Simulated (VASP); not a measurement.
Here is a VASP 6.6.1 calculation.

Contents of INCAR:

```
SYSTEM = ZnCd3Se3S
  PREC = Normal
  ENCUT = 520
  EDIFF = 1E-5
  ISMEAR = 0
  SIGMA = 0.15
  LREAL = Auto
  LASPH = .TRUE.
  NELM = 80
  ALGO = Fast
  ISIF = 2
  LWAVE = .FALSE.
  LCHARG = .FALSE.
  GGA = PE
  NBANDS = 46
```

Contents of KPOINTS:

```
regular mesh
0
G
  6 6 2
  0 0 0
```

File POSCAR:

```
ZnCd3Se3S
1.0
    4.2458210000      0.0000000000      0.0000000000
   -2.1229100000      3.6769890000      0.0000000000
    0.0000000000      0.0000000000     14.0428500000
Zn Cd Se S
1 3 3 1
Direct
    0.0000000000      0.0000000000      0.9936640000
    0.6666670000      0.3333330000      0.5037500000
    0.3333330000      0.6666670000      0.7662730000
    0.3333330000      0.6666670000      0.2414320000
    0.6666670000      0.3333330000      0.6939580000
    0.0000000000      0.0000000000      0.1702720000
    0.3333330000      0.6666670000      0.4315260000
    0.3333330000      0.6666670000      0.9491280000
```

Potentials or basis: VASP PAW PBE potentials, release 64 (Zn, Cd, Se, S).

The run is started by

```sh
$ cat potpaw_PBE.64/Zn/POTCAR potpaw_PBE.64/Cd/POTCAR potpaw_PBE.64/Se/POTCAR potpaw_PBE.64/S/POTCAR > POTCAR
$ mpirun -np 1 vasp_std > vasp.out
```

Question: Estimate the band gap on the k mesh.

Answer: 0.49 eV, direct.

Question: Estimate the pressure.

Answer: 0.1 GPa.

Forces in eV/Å, atoms in the order of the input:
```
Zn   0.000  0.000  0.001
Cd   0.000  0.000  0.005
Cd   0.000  0.000  0.007
Cd   0.000  0.000 -0.003
Se   0.000  0.000  0.007
Se   0.000  0.000 -0.017
Se   0.000  0.000  0.015
S    0.000  0.000 -0.015
```

Time and hardware: the PBE single point behind this (8 atoms in its input) took 48 s on one MPI rank of Intel Xeon 6975P-C (Granite Rapids). The host was shared with other jobs, which can slow a run.

A second look at the settings:

The output of the VASP run above holds a warning:

```
You have a (more or less) 'small supercell' and for smaller cells
it is recommended to use the reciprocal-space projection scheme!
The real-space optimization is not efficient for small cells and it
is also less accurate ...
Therefore, set LREAL=.FALSE. in the INCAR file.
```

LREAL = Auto evaluates the projectors on a real-space grid. That approximation is meant to save time in large cells, and LREAL = .FALSE. avoids its error.

So the calculation was run again with this line in the INCAR, and nothing else changed:

```
LREAL = .FALSE.
```

The warning no longer appears.

|  | first run | second run |
| --- | --- | --- |
| gap on the k mesh (eV) | 0.49 | 0.49 |
| largest force on an atom (eV/Å) | 0.017 | 0.006 |

Here the changes are small in absolute terms, which could only be known by checking.

Both runs used VASP 6.6.1, the later one in a build with local bug fixes. The second took 61 s on one core of an Intel Xeon 6975P-C, on a shared host.
